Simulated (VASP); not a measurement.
# Vacuum and the quasiparticle gap of a sheet of ZrSeS, part 4 of 5

How does the G0W0 gap of a single sheet of ZrSeS depend on the vacuum between its repeats?

VASP 6.6.1, plane waves and PAW; the level of theory is named at each step.

So far, quasiparticle gap on the mesh (eV): step 5 (G0W0, box 11 Å, bands in the sums 328) 2.58. Also gap on the k-mesh (eV): step 4 (empty bands, box 11 Å) 1.20; step 6 (ground state with more vacuum, box 12.5 Å, height 12.5) 1.20.

## 8. G0W0, box 12.5 Å, bands in the sums 376, height 12.5

This step: G0W0 on PBE; plane waves and PAW (Zr_sv_GW, S_GW, Se_GW) (VASP 6.6.1).

G0W0 in the taller cell, at the same response cutoff, frequencies and mesh.

INCAR reads:

```
SYSTEM = ZrSeS
PREC = Accurate
ENCUT = 370
ISMEAR = 0
SIGMA = 0.01
LREAL = .FALSE.
GGA = PE
NBANDS = 376
LASPH = .TRUE.
ALGO = EVGW0
NELMGW = 1
ENCUTGW = 90
NOMEGA = 48
PRECFOCK = Fast
NBANDSGW = 24
LWAVE = .FALSE.
LCHARG = .FALSE.
```

POSCAR reads:

```
ZrSeS
1.0
    4.1993936900      0.0000000000      0.0000000000
   -2.0996968450      3.6367816160      0.0000000000
    0.0000000000      0.0000000000     12.5000000000
Zr S Se
1 1 1
Direct
    0.0000000000      0.0000000000      0.5077045182
    0.3333333333      0.6666666667      0.5981181954
    0.6666666667      0.3333333333      0.3941772864
```

KPOINTS reads:

```
Automatic mesh
0
Gamma
9 9 1
0 0 0
```

Potentials, in the order of the species: Zr_sv_GW, S_GW and Se_GW (PBE family, release 64).

Run with:

```bash
$ mpirun -np 8 vasp_std
```

Output:

```text
[banner, memory and clock lines left out]
running    8 mpi-ranks, on    1 nodes
[...]
[... a notice as in an earlier step ...]

 [... a notice as in an earlier step ...]

 LDA part: xc-table for (Slater+PW92), standard interpolation
 found WAVECAR, reading the header
 POSCAR, INCAR and KPOINTS ok, starting setup
[...]
reading WAVECAR
 the WAVECAR file was read successfully
 initial charge from wavefunction
 available memory per node:     87.87 GB, setting MAXMEM to     89973

 The Fermi energy was updated, please check that it is located mid-gap
 values below the HOMO (VB) or above the LUMO (CB) will cause erroneous energies
 E-fermi :  -1.5311

 calculate exact exchange contribution
 the WAVEDER file was read successfully
 [... a notice as in an earlier step ...]

energies w=
    0.000    0.000    0.729    0.000    1.455    0.000    2.176    0.000
    2.888    0.000    3.591    0.000    4.282    0.000    4.961    0.000
    5.628    0.000    6.283    0.000    6.926    0.000    7.558    0.000
[...]
total number of BLAS operations      12895.89 Gflops
NQ=   8    0.3333    0.1111    0.0000,
|.........|.........|.........|.........|.........|.........|.........|.........
 performed      13834000 updates of chi_q(r,r)
 total number of BLAS operations      15297.69 Gflops
NQ=   9    0.4444    0.1111    0.0000,
|.........|.........|.........|.........|.........|.........|.........|.........
 performed      15678000 updates of chi_q(r,r)
 total number of BLAS operations      17339.84 Gflops
NQ=  10    0.2222    0.2222    0.0000,
|.........|.........|.........|.........|.........|.........|.........|.........
 performed      17522000 updates of chi_q(r,r)
 total number of BLAS operations      19371.02 Gflops
NQ=  11    0.3333    0.2222    0.0000,
|.........|.........|.........|.........|.........|.........|.........|.........
 performed      19691000 updates of chi_q(r,r)
 total number of BLAS operations      21747.06 Gflops
NQ=  12    0.3333    0.3333    0.0000,
|.........|.........|.........|.........|.........|.........|.........|.........
 performed      20813000 updates of chi_q(r,r)
 total number of BLAS operations      23010.12 Gflops
 resolving degeneracies of screened two electron integrals

 calculate QP shifts <psi_nk| G(iteration)W_0 |psi_nk>: iteration 1
 entering main loop
```

Wall time 12 min (8 MPI ranks of AMD EPYC 7R43, shared host); peak memory 4.9 GiB.

OUTCAR, selected parts (step 8):

```text
 QP shifts <psi_nk| G(iteration)W_0 |psi_nk>: iteration 1
 for sc-GW calculations column KS-energies equals QP-energies in previous step
 and V_xc(KS)=  KS-energies - (<T + V_ion + V_H > + <T+V_H+V_ion>^1  + <V_x>^1)
 k-point   1 :       0.0000    0.0000    0.0000
  band No.  KS-energies  QP-energies   sigma(KS)   V_xc(KS)     V^pw_x(r,r')   Z            occupation Imag(sigma)
    ...
      9      -4.9619      -5.7091     -12.5847     -11.5445     -15.0294       0.7183       2.0000       0.6268
     10      -2.4615      -3.1634     -12.1881     -11.2242     -13.7267       0.7281       2.0000       0.3288
     11      -2.3412      -2.9425     -13.3775     -12.5588     -14.6043       0.7345       2.0000       0.2446
     12      -2.3412      -2.9425     -13.3775     -12.5588     -14.6043       0.7345       2.0000       0.2446
     13      -0.9312      -0.1408     -12.3058     -13.4013      -8.0073       0.7215       0.0000      -0.3604
     14      -0.9312      -0.1408     -12.3058     -13.4013      -8.0073       0.7215       0.0000      -0.3604
     15       0.0951       0.8426     -11.6629     -12.7097      -6.9716       0.7141       0.0000      -0.4826
     16       2.5736       2.9065      -5.6922      -6.1021      -2.7954       0.8122       0.0000      -0.3164
    ...

[... 1 part as in an earlier step ...]

[... 2 further parts left out ...]
[key lines of the parts left out:]
E-fermi :  -1.5311
```

The gap is now 2.628 eV, +45 meV against the lowest cell. Of the change against the lowest cell, +1 meV is already in the starting gap. The sheet keeps a typed, unrelaxed lattice constant, and the Coulomb interaction between its repeats isn't cut. Spin-orbit coupling is left out. VASP warns that the automatic setting of its frequency mesh failed and advises more k points, so the value is in doubt.

(Continued.)

[Lines on the potential files, build, host, timing and source positions are cut from VASP's logs without a mark.]

[Logs are printed without paths, hosts, clocks, repeated set-up lines and the standing remarks that a program may print on its own settings, such as how far it seeks lower states.]

[Hosts, paths, dates, database ids (printed as entryN), source tags and the programs' standing remarks are cut or masked in the printed files.]

[Pressures printed for these runs are not shown converged in the cutoff: they can be off by several GPa and have the wrong sign.]

[In band tables of VASP the shares of atoms and orbitals are scaled to a sum of 1 inside the atoms' spheres.]
